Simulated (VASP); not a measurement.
# Si4O (P-3m1) in VASP: notebook

Runs on Si4O. Level: PBE. Tasks: single point, relaxation of cell and atoms.

All numbers are computed with VASP 6.6.1; they aren't measurements. Logs are shortened: lines on timing, memory, paths and dates and some standing lists are left out, and cuts for length are marked.

### Step 1. The cell of the first run

The structure is trigonal, space group P-3m1 (No. 164). The conventional cell has a = 2.821 Å, b = 2.821 Å, c = 9.072 Å, α = 90.00°, β = 90.00°, γ = 120.00°. Si (site symmetry 3m) has 3 O at 2.03 Å and 12 Si at 2.74 to 2.93 Å within 3.0 Å. Si (site symmetry 3m) has 12 Si at 2.74 to 2.82 Å within 3.6 Å. O (site symmetry -3m) has 6 Si at 2.03 Å within 2.7 Å.

The cell was built from a structure type or drawn by symmetry, and may not be a known phase.

### Step 2. Single point, PBE

The input, INCAR:

```
SYSTEM = Si4O
  ALGO = Normal
  EDIFF = 1E-7
  ENCUT = 520
  GGA = PE
  ISIF = 2
  ISMEAR = 0
  LASPH = .TRUE.
  LCHARG = .TRUE.
  LELF = .TRUE.
  LREAL = .FALSE.
  LVHAR = .TRUE.
  LWAVE = .FALSE.
  NBANDS = 19
  NELM = 60
  PREC = Accurate
  SIGMA = 0.1
```

The input, KPOINTS:

```
k-points
0
G
  6 6 2
  0 0 0
```

The input, POSCAR:

```
Si4O
1.0
    2.8214044900      0.0000000000      0.0000000000
   -1.4107022500      2.4434079700      0.0000000000
    0.0000000000      0.0000000000      9.0721736200
Si O
4 1
Direct
    0.3333333300      0.6666666700      0.8658552800
    0.3333333300      0.6666666700      0.3767953500
    0.6666666700      0.3333333300      0.1341447200
    0.6666666700      0.3333333300      0.6232046500
    0.0000000000      0.0000000000      0.0000000000
```

Potentials or basis: VASP PAW PBE potentials, release 64 (Si, O).

Run with:

```sh
cat potpaw_PBE.64/Si/POTCAR potpaw_PBE.64/O/POTCAR > POTCAR
mpirun -np 1 vasp_std > vasp.out
```

OUTCAR:

```text
SYSTEM = Si4O
   EDIFF = 1E-7
   ENCUT = 520
   GGA = PE
   ISIF = 2
   ISMEAR = 0
   LASPH = .TRUE.
   LREAL = .FALSE.
   NELM = 60
   PREC = Accurate

 ion  position               nearest neighbor table
   1  0.333  0.667  0.866-   5 2.03   5 2.03   5 2.03   4 2.74   4 2.74   4 2.74   3 2.93   3 2.93
                             3 2.93
   2  0.333  0.667  0.377-   3 2.74   3 2.74   3 2.74   4 2.77   4 2.77   4 2.77
   3  0.667  0.333  0.134-   5 2.03   5 2.03   5 2.03   2 2.74   2 2.74   2 2.74   1 2.93   1 2.93
                             1 2.93
   4  0.667  0.333  0.623-   1 2.74   1 2.74   1 2.74   2 2.77   2 2.77   2 2.77
   5  0.000  0.000  0.000-   1 2.03   3 2.03   3 2.03   1 2.03   3 2.03   1 2.03

  LATTYP: Found a hexagonal cell.
 ALAT       =     2.8214044900
 C/A-ratio  =     3.2154813860

  Lattice vectors:

 A1 = (   2.8214044900,   0.0000000000,   0.0000000000)
 A2 = (  -1.4107022500,   2.4434079700,   0.0000000000)
 A3 = (   0.0000000000,   0.0000000000,   9.0721736200)

Analysis of symmetry for initial positions (statically):
=====================================================================
 Subroutine PRICEL returns:
 Original cell was already a primitive cell.

 Routine SETGRP: Setting up the symmetry group for a
 hexagonal supercell.

 Subroutine GETGRP returns: Found 12 space group operations
 (whereof 12 operations were pure point group operations)
 out of a pool of 24 trial point group operations.

The static configuration has the point symmetry D_3d.

Analysis of symmetry for dynamics (positions and initial velocities):
=====================================================================
 Subroutine PRICEL returns:
 Original cell was already a primitive cell.

 Routine SETGRP: Setting up the symmetry group for a
 hexagonal supercell.

 Subroutine GETGRP returns: Found 12 space group operations
 (whereof 12 operations were pure point group operations)
 out of a pool of 24 trial point group operations.

The dynamic configuration has the point symmetry D_3d.

 Subroutine INISYM returns: Found 12 space group operations
 (whereof 12 operations are pure point group operations),
 and found     1 'primitive' translations

----------------------------------------------------------------------------------------

                                     Primitive cell

  volume of cell :      62.5421
[... 84 lines left out ...]
   EDIFF  = 0.1E-06   stopping-criterion for ELM
   LREAL  =      F    real-space projection
   EDIFFG = 0.1E-05   stopping-criterion for IOM
   NSW    =      0    number of steps for IOM
   IBRION =     -1    ionic relax: 0-MD 1-quasi-New 2-CG
   NFREE  =      0    steps in history (QN), initial steepest desc. (CG)
   ISIF   =      2    stress and relaxation
   ISYM   =      2    0-nonsym 1-usesym 2-fastsym
   POTIM  = 0.5000    time-step for ionic-motion
   TEBEG  =    0.0;   TEEND  =   0.0 temperature during run
   PSTRESS=    0.0 pullay stress
   NELECT =      22.0000    total number of electrons
   NUPDOWN=      -1.0000    fix difference up-down
   EMIN   =  10.00;   EMAX   =-10.00  energy-range for DOS
   EFERMI =   0.00;   METHOD = LEGACY
   ISMEAR =     0;   SIGMA  =   0.10  broadening in eV -4-tet -1-fermi 0-gaus
   EFERMI_NEDOS =   21; number of points for ismear=-14 and -15
   IALGO  =     38    algorithm
   IMIX   =      4    mixing-type and parameters
     AMIX     =   0.40;   BMIX     =  1.00
     AMIX_MAG =   1.60;   BMIX_MAG =  1.00
  volume/ion in A,a.u.               =      12.51        84.41
  Fermi-wavevector in a.u.,A,eV,Ry     =   1.155646  2.183854 18.170822  1.335518
  Thomas-Fermi vector in A             =   2.292273
   LORBIT       =      0    0 simple, 1 ext, 2 COOP (PROOUT), +10 PAW based schemes
   GGA     = PE    functional components
   LHFCALC =     F    Hartree Fock is set to
   AEXX    =    0.0000 exact exchange contribution
   IVDW    =     0    specifies the selected vdW correction
   LEPSILON=     F    determine dielectric tensor
   LRPA    =     F    only Hartree local field effects (RPA)
 non-spin polarized calculation
 Gauss-broadening in eV      SIGMA  =   0.10
  energy-cutoff  :      520.00
  volume of cell :       62.54
 maximum number of plane-waves:      1704
 NGX is ok and might be reduce to    24
   NGX = 11   NGY = 11   NGZ = 33

 number of electron      22.0000005 magnetization

 Free energy of the ion-electron system (eV)
  ---------------------------------------------------
  ext. energy  EPLUGINS =         0.00000000
  ---------------------------------------------------
  free energy    TOTEN  =       -24.10268498 eV

  energy without entropy =      -24.08953156  energy(sigma->0) =      -24.09610827

 E-fermi :  10.7614     XC(G=0): -11.4422

 val. band max:       10.7211703132   @ k =   0.5000   0.0000   0.5000
 cond. band min:      10.8259039940   @ k =   0.1667  -0.0000   0.5000
 fundamental gap:      0.1047336808
 Fermi energy:        10.7614244212

 k-point     1 :       0.0000    0.0000    0.0000
  band No.  band energies     occupation
      1     -14.1104      2.00000
      2      -3.2782      2.00000
      3      -2.5617      2.00000
      4       0.7685      2.00000
      5       1.3180      2.00000
      6       3.3274      2.00000
[... 285 lines left out ...]
      6       4.6830      2.00000
[... 11 lines left out ...]
     18      13.5054      0.00000
     19      16.1736      0.00000

------------------------ aborting loop because EDIFF is reached ----------------------------------------

  FORCE on cell =-STRESS in cart. coord.  units (eV):
  Direction    XX          YY          ZZ          XY          YZ          ZX
  --------------------------------------------------------------------------------------
  -------------------------------------------------------------------------------------
  Total        5.9602318      5.9602319      9.7809287     -0.0000000      0.0000000     -0.0000000
  in kB      152.6866419    152.6866428    250.5636015     -0.0000003      0.0000000     -0.0000000
  external PRESSURE =     185.3122954 kB  Pullay stress =       0.0000000 kB

 VOLUME and BASIS-vectors are now :
 -----------------------------------------------------------------------------
  energy-cutoff  :      520.00
  volume of cell :       62.54
      direct lattice vectors                 reciprocal lattice vectors
     2.821404490  0.000000000  0.000000000     0.354433405  0.204632222  0.000000000
    -1.410702250  2.443407970  0.000000000     0.000000000  0.409264442  0.000000000
     0.000000000  0.000000000  9.072173620     0.000000000  0.000000000  0.110227167

 POSITION                                       TOTAL-FORCE (eV/Angst)
 -----------------------------------------------------------------------------------
     -0.00000      1.62894      7.85519        -0.000000      0.000000     -5.273512
     -0.00000      1.62894      3.41835        -0.000000     -0.000000      0.404118
      1.41070      0.81447      1.21698         0.000000      0.000000      5.273512
      1.41070      0.81447      5.65382        -0.000000      0.000000     -0.404118
      0.00000      0.00000      0.00000        -0.000000      0.000000      0.000000
 -----------------------------------------------------------------------------------
    total drift:                               -0.000000     -0.000000     -0.000000

  FREE ENERGIE OF THE ION-ELECTRON SYSTEM (eV)
  ---------------------------------------------------
  free  energy   TOTEN  =       -24.1026849772 eV

  energy  without entropy=      -24.0895315594  energy(sigma->0) =      -24.09610827
```

OSZICAR:

```text
N       E                     dE             d eps       ncg     rms          rms(c)
DAV:   1     0.487189481862E+02    0.48719E+02   -0.93238E+03   532   0.101E+03
DAV:   2    -0.212393328102E+02   -0.69958E+02   -0.66820E+02   656   0.163E+02
DAV:   3    -0.251036096192E+02   -0.38643E+01   -0.37842E+01   719   0.336E+01
DAV:   4    -0.251441301756E+02   -0.40521E-01   -0.40456E-01   678   0.331E+00
DAV:   5    -0.251444081902E+02   -0.27801E-03   -0.27799E-03   678   0.302E-01    0.764E+00
DAV:   6    -0.241726080553E+02    0.97180E+00   -0.39864E+00   625   0.110E+01    0.399E+00
DAV:   7    -0.241117962556E+02    0.60812E-01   -0.28946E-01   665   0.314E+00    0.188E+00
DAV:   8    -0.241034068230E+02    0.83894E-02   -0.45911E-02   680   0.101E+00    0.399E-01
DAV:   9    -0.241027266048E+02    0.68022E-03   -0.53175E-03   655   0.372E-01    0.170E-01
DAV:  10    -0.241026876944E+02    0.38910E-04   -0.75533E-04   673   0.140E-01    0.709E-02
DAV:  11    -0.241026959312E+02   -0.82368E-05   -0.21001E-04   727   0.834E-02    0.412E-02
DAV:  12    -0.241026847243E+02    0.11207E-04   -0.42810E-05   723   0.462E-02    0.111E-02
DAV:  13    -0.241026850232E+02   -0.29889E-06   -0.10176E-05   631   0.210E-02    0.504E-03
DAV:  14    -0.241026849772E+02    0.45919E-07   -0.57186E-07   692   0.543E-03
   1 F= -.24102685E+02 E0= -.24096108E+02  d E =-.131534E-01
```

stdout:

```text
POSCAR found type information on POSCAR SiO
 POSCAR found :  2 types and       5 ions
 scaLAPACK will be used
 LDA part: xc-table for (Slater+PW92), standard interpolation
 POSCAR, INCAR and KPOINTS ok, starting setup
 FFT: planning ... GRIDC
 FFT: planning ... GRID_SOFT
 FFT: planning ... GRID
 WAVECAR not read
 entering main loop
```

It took 22 s on 1 thread of Intel Xeon Platinum 8488C (Sapphire Rapids), shared host; peak memory 0.18 GiB.

Results:

```yaml
Free_energy: -24.1027 eV
Pressure: 18.5 GPa
Largest_force: 5.274 eV/Å
Band_gap_on_the_k_mesh: zero (bands 11 and 12 overlap by 8.80 eV)
```

Forces on the atoms (eV/Å):
```
Si   0.000  0.000 -5.274
Si   0.000  0.000  0.404
Si   0.000  0.000  5.274
Si   0.000  0.000 -0.404
O    0.000  0.000  0.000
```

Levels at points of the mesh, in eV from the Fermi level:
```csv
k point,band 7,band 8,band 9,band 10,band 11,band 12,band 13,band 14,band 15,band 16
"(0.00, 0.00, 0.00)",-7.43,-3.54,-3.44,1.56,3.92,5.56,5.56,7.89,7.89,7.94
"(0.50, 0.00, 0.00)",-6.97,-4.78,-3.73,-3.53,-2.34,0.54,0.82,3.11,3.17,3.26
"(0.00, 0.00, 0.50)",-6.75,-6.65,-1.16,0.24,5.59,5.59,5.63,7.30,7.31,7.31
"(0.50, 0.00, 0.50)",-6.14,-5.84,-5.18,-1.82,-1.72,-0.04,0.84,2.27,2.74,4.17
```

Caveat: the k points lie up to 0.43 Å⁻¹ apart, too coarse for converged energies and pressures of a metal; forces of over 1 eV/Å act on the atoms, so gaps and moduli don't describe the material at rest.

### Step 3. Single point, PBE

This run uses another cell than the first one, of 13.14 Å³/atom.

The input, INCAR:

```
PREC = Accurate
ENCUT = 520
EDIFF = 1E-7
ISMEAR = 0
SIGMA = 0.1
LREAL = F
LASPH = T
NELM = 80
ALGO = Normal
ISIF = 2
LWAVE = F
LCHARG = F
GGA = PE
NBANDS = 19
```

The input, KPOINTS:

```
Automatic mesh
0
Gamma
  6 6 2
```

The input, POSCAR:

```
Si4O
1.0
    2.7756493088      0.0000000028      0.0000000000
   -1.3878246569      2.4037828120      0.0000000000
    0.0000000000      0.0000000000      9.8435674076
Si O
4 1
Direct
    0.3333333333      0.6666666667      0.8428018743
    0.3333333333      0.6666666667      0.3994108635
    0.6666666667      0.3333333333      0.1571981257
    0.6666666667      0.3333333333      0.6005891365
    0.0000000000      0.0000000000      0.0000000000
```

Potentials or basis: VASP PAW PBE potentials, release 64 (Si, O).

Run with:

```sh
cat potpaw_PBE.64/Si/POTCAR potpaw_PBE.64/O/POTCAR > POTCAR
mpirun -np 1 vasp_std > vasp.out
```

Wall time 30 s (1 thread of Intel Xeon Platinum 8488C (Sapphire Rapids), shared host); peak memory 0.19 GiB.

The run converged. Its results:

```yaml
Free_energy: -25.8483 eV
Pressure: 0.1 GPa
Largest_force: 0.007 eV/Å
Band_gap_on_the_k_mesh: zero (bands 11 and 12 overlap by 8.91 eV)
```

Forces on the atoms (eV/Å):
```
Si   0.000  0.000 -0.007
Si   0.000  0.000  0.004
Si   0.000  0.000  0.007
Si   0.000  0.000 -0.004
O    0.000  0.000  0.000
```

Levels at points of the mesh, in eV from the Fermi level:
| k point | band 9 | band 10 | band 11 | band 12 | band 13 | band 14 |
| --- | --- | --- | --- | --- | --- | --- |
| (0.00, 0.00, 0.00) | -3.60 | 2.61 | 2.93 | 7.41 | 7.41 | 8.55 |
| (0.50, 0.00, 0.00) | -4.29 | -3.89 | -2.76 | 0.00 | 1.87 | 2.26 |
| (0.00, 0.00, 0.50) | -0.93 | -0.09 | 5.71 | 5.96 | 7.48 | 7.48 |
| (0.50, 0.00, 0.50) | -4.66 | -2.11 | -1.90 | -0.82 | 0.10 | 2.80 |

Caveat: the k points lie up to 0.44 Å⁻¹ apart, too coarse for converged energies and pressures of a metal.

### Step 4. Relaxation of cell and atoms, PBE

The input, INCAR:

```
  ALGO = Normal
  EDIFF = 1E-7
  EDIFFG = -0.04
  ENCUT = 600
  GGA = PE
  IBRION = 2
  ISIF = 3
  ISMEAR = 0
  LASPH = T
  LCHARG = F
  LREAL = F
  LWAVE = F
  NELM = 100
  NSW = 90
  PREC = Accurate
  SIGMA = 0.1
```

The input, KPOINTS:

```
k-points
0
Gamma
  6 6 2
```

The input, POSCAR:

```
Si4O
1.0
    2.8214044900      0.0000000000      0.0000000000
   -1.4107022500      2.4434079700      0.0000000000
    0.0000000000      0.0000000000      9.0721736200
Si O
4 1
Direct
    0.3333333300      0.6666666700      0.8658552800
    0.3333333300      0.6666666700      0.3767953500
    0.6666666700      0.3333333300      0.1341447200
    0.6666666700      0.3333333300      0.6232046500
    0.0000000000      0.0000000000      0.0000000000
```

Run with:

```sh
cat potpaw_PBE.64/Si/POTCAR potpaw_PBE.64/O/POTCAR > POTCAR
mpirun -np 1 vasp_std > vasp.out
```

Run time: 5.7 min. Hardware: 1 thread of Intel Xeon Platinum 8488C (Sapphire Rapids), shared host; peak memory 0.19 GiB.

Results (log left out):

```
Free energy                           : -25.8487 eV
Relaxed volume                        : 13.15 Å³/atom
Relaxed cell                          : a = 2.777 Å, b = 2.777 Å, c = 9.843 Å, α = 90.00°, β = 90.00°, γ = 120.00°
Space group after relaxing (to 0.1 Å) : P-3m1 (No. 164)
Energy gained by relaxing             : 348.5 meV/atom
Ionic steps                           : 24
Pressure after relaxing               : -0.1 GPa
Largest force after relaxing          : 0.013 eV/Å
```

Forces in eV/Å, atoms in the order of the input:
```
Si   0.000  0.000  0.013
Si   0.000  0.000 -0.001
Si   0.000  0.000 -0.013
Si   0.000  0.000  0.001
O    0.000  0.000  0.000
```

The path:
| step | energy change (eV) | largest force (eV/Å) | pressure (GPa) | volume (Å³) |
| --- | --- | --- | --- | --- |
| 1 | 0.0000 | 5.2705 | 18.48 | 62.54 |
| 2 | -1.0767 | 0.7382 | -11.21 | 76.50 |
| 3 | -1.3564 | 0.6078 | -5.29 | 71.66 |
| 4 | -1.3582 | 0.7045 | -4.75 | 71.32 |
| 5 | -1.5211 | 0.6673 | -2.82 | 68.15 |
| 6 | -1.5979 | 0.5912 | 0.20 | 64.66 |
| 7 | -1.6358 | 0.2588 | 1.29 | 64.22 |
| 8 | -1.6386 | 0.1553 | 1.77 | 64.07 |
| 9 | -1.6471 | 0.1174 | -0.57 | 65.50 |
| 10 | -1.6477 | 0.0544 | -0.09 | 65.18 |
| 11 | -1.6496 | 0.0904 | 0.04 | 65.18 |
| 12 | -1.6602 | 0.2209 | 0.21 | 65.18 |
| 13 | -1.7077 | 0.3866 | 0.12 | 65.14 |
| 14 | -1.7253 | 0.2826 | 0.24 | 65.00 |
| 15 | -1.7339 | 0.3127 | 0.11 | 65.06 |
| 16 | -1.7344 | 0.2993 | 0.14 | 65.06 |
| 17 | -1.7355 | 0.2573 | 0.21 | 65.07 |
| 18 | -1.7356 | 0.2373 | 0.26 | 65.08 |
| 19 | -1.7366 | 0.2172 | 0.29 | 65.09 |
| 20 | -1.7391 | 0.1569 | 0.38 | 65.14 |
| 21 | -1.7417 | 0.0346 | 0.59 | 65.22 |
| 22 | -1.7418 | 0.0324 | 0.66 | 65.25 |
| 23 | -1.7422 | 0.0245 | 0.48 | 65.37 |
| 24 | -1.7427 | 0.0135 | -0.06 | 65.74 |

Final structure:
```xyz
5
Lattice="2.7770 0.0000 0.0000 -1.3885 2.4049 0.0000 0.0000 0.0000 9.8430" Properties=species:S:1:pos:R:3 pbc="T T T"
Si    0.0000    1.6033    8.2946
Si    0.0000    1.6033    3.9319
Si    1.3885    0.8016    1.5485
Si    1.3885    0.8016    5.9112
O    -1.3885    2.4049    0.0000
```

Levels at points of the mesh, in eV from the Fermi level:
```tsv
k point	band 9	band 10	band 11	band 12	band 13	band 14
(0.00, 0.00, 0.00)	-3.59	2.62	2.93	7.39	7.39	8.53
(0.50, 0.00, 0.00)	-4.29	-3.89	-2.76	0.00	1.87	2.26
(0.00, 0.00, 0.50)	-0.92	-0.08	5.71	5.96	7.46	7.46
(0.50, 0.00, 0.50)	-4.64	-2.11	-1.89	-0.82	0.10	2.78
```

Caveat: the k points lie up to 0.44 Å⁻¹ apart in the final cell; the highest band isn't always empty, so the run may have too few bands.

### Step 5. Single point, PBE, collinear spin, ferromagnetic start

The input, INCAR:

```
  ALGO = Normal
  EDIFF = 1E-6
  ENCUT = 520
  GGA = PE
  ISIF = 2
  ISMEAR = 0
  ISPIN = 2
  LASPH = True
  LCHARG = False
  LORBIT = 11
  LREAL = False
  LWAVE = False
  MAGMOM = 0 0 0 0 1
  NBANDS = 23
  NELM = 150
  PREC = Accurate
  SIGMA = 0.1
```

KPOINTS is that of step 4.

POSCAR is that of step 4.

Run with:

```sh
cat potpaw_PBE.64/Si/POTCAR potpaw_PBE.64/O/POTCAR > POTCAR
mpirun -np 1 vasp_std > vasp.out
```

It took 50 s on 1 thread of Intel Xeon Platinum 8488C (Sapphire Rapids), shared host; peak memory 0.22 GiB.

Results (log left out):

```
Free energy                                           : -24.1027 eV
Pressure                                              : 18.5 GPa
Largest force                                         : 5.273 eV/Å
Band gap on the k mesh                                : zero (filled and empty bands overlap)
Net moment                                            : 0.00 μB per cell
Valence electrons inside the program's atomic spheres : Si 1.56, 1.52 (equal values listed once); O 5.07
```

Forces on the atoms (eV/Å):
```
Si   0.000  0.000 -5.273
Si   0.000  0.000  0.404
Si   0.000  0.000  5.273
Si   0.000  0.000 -0.404
O    0.000  0.000  0.000
```

Stress tensor (GPa, compression positive):
```
15.27  0.00  0.00
 0.00 15.27  0.00
 0.00  0.00 25.06
```

Levels at points of the mesh, in eV from the Fermi level:
Spin up:
| k point | band 8 | band 9 | band 10 | band 11 | band 12 | band 13 | band 14 | band 15 |
| --- | --- | --- | --- | --- | --- | --- | --- | --- |
| (0.00, 0.00, 0.00) | -3.54 | -3.44 | 1.56 | 3.92 | 5.56 | 5.56 | 7.89 | 7.89 |
| (0.50, 0.00, 0.00) | -4.78 | -3.73 | -3.53 | -2.34 | 0.54 | 0.82 | 3.11 | 3.17 |
| (0.00, 0.00, 0.50) | -6.65 | -1.16 | 0.24 | 5.59 | 5.59 | 5.63 | 7.30 | 7.31 |
| (0.50, 0.00, 0.50) | -5.85 | -5.18 | -1.82 | -1.72 | -0.04 | 0.84 | 2.27 | 2.74 |
Spin down:
```
           k point  band 9  band 10  band 11  band 12  band 13  band 14
(0.00, 0.00, 0.00)   -3.44     1.56     3.92     5.56     5.56     7.89
(0.50, 0.00, 0.00)   -3.73    -3.53    -2.34     0.54     0.82     3.11
(0.00, 0.00, 0.50)   -1.16     0.24     5.59     5.59     5.63     7.30
(0.50, 0.00, 0.50)   -5.18    -1.82    -1.72    -0.04     0.84     2.27
```

Caveat: the k points lie up to 0.43 Å⁻¹ apart, too coarse for converged energies and pressures of a metal; forces of over 1 eV/Å act on the atoms, so gaps and moduli don't describe the material at rest.

(Part 1 of 2 ends here.)

The «fundamental gap» in VASP's log is the distance between the sampled levels on either side of the Fermi energy, which even a metal has on a finite mesh.

Follow-up:

There is a warning in the output of one of the VASP runs behind these results (Si4O, PBE, 6×6×2 mesh):

```
Your highest band is occupied at some k-points! Unless you are
performing a calculation for an insulator or semiconductor, without
unoccupied bands, you have included TOO FEW BANDS!! Please increase
the parameter NBANDS in file INCAR to ensure that the highest band
is unoccupied at all k-points. It is always recommended to include
a few unoccupied bands to accelerate the convergence of
molecular-dynamics runs (even for insulators or semiconductors),
since the presence of unoccupied bands improves wavefunction
prediction and helps to suppress 'band-crossings'.
```

With 15 bands the highest one wasn't always empty. A run without an empty band can't tell whether further states should be occupied, and if they should, its results are off.

The run was repeated with this line in the INCAR, and nothing else changed:

```
NBANDS = 21
```

The warning no longer appears.

|  | first run | second run |
| --- | --- | --- |
| energy per atom, σ → 0 (eV) | -5.1692 | -5.1692 |
| relaxed volume per atom (Å³) | 13.15 | 13.14 |
| relaxed length of the first cell vector (Å) | 2.777 | 2.777 |
| relaxed length of the third cell vector (Å) | 9.843 | 9.842 |

Here the values hardly move, which could only be known by checking.

Both runs used VASP 6.6.1, the later one in a build with local bug fixes. The second took 154 s on one core of an Intel Xeon 6975P-C, on a shared host.
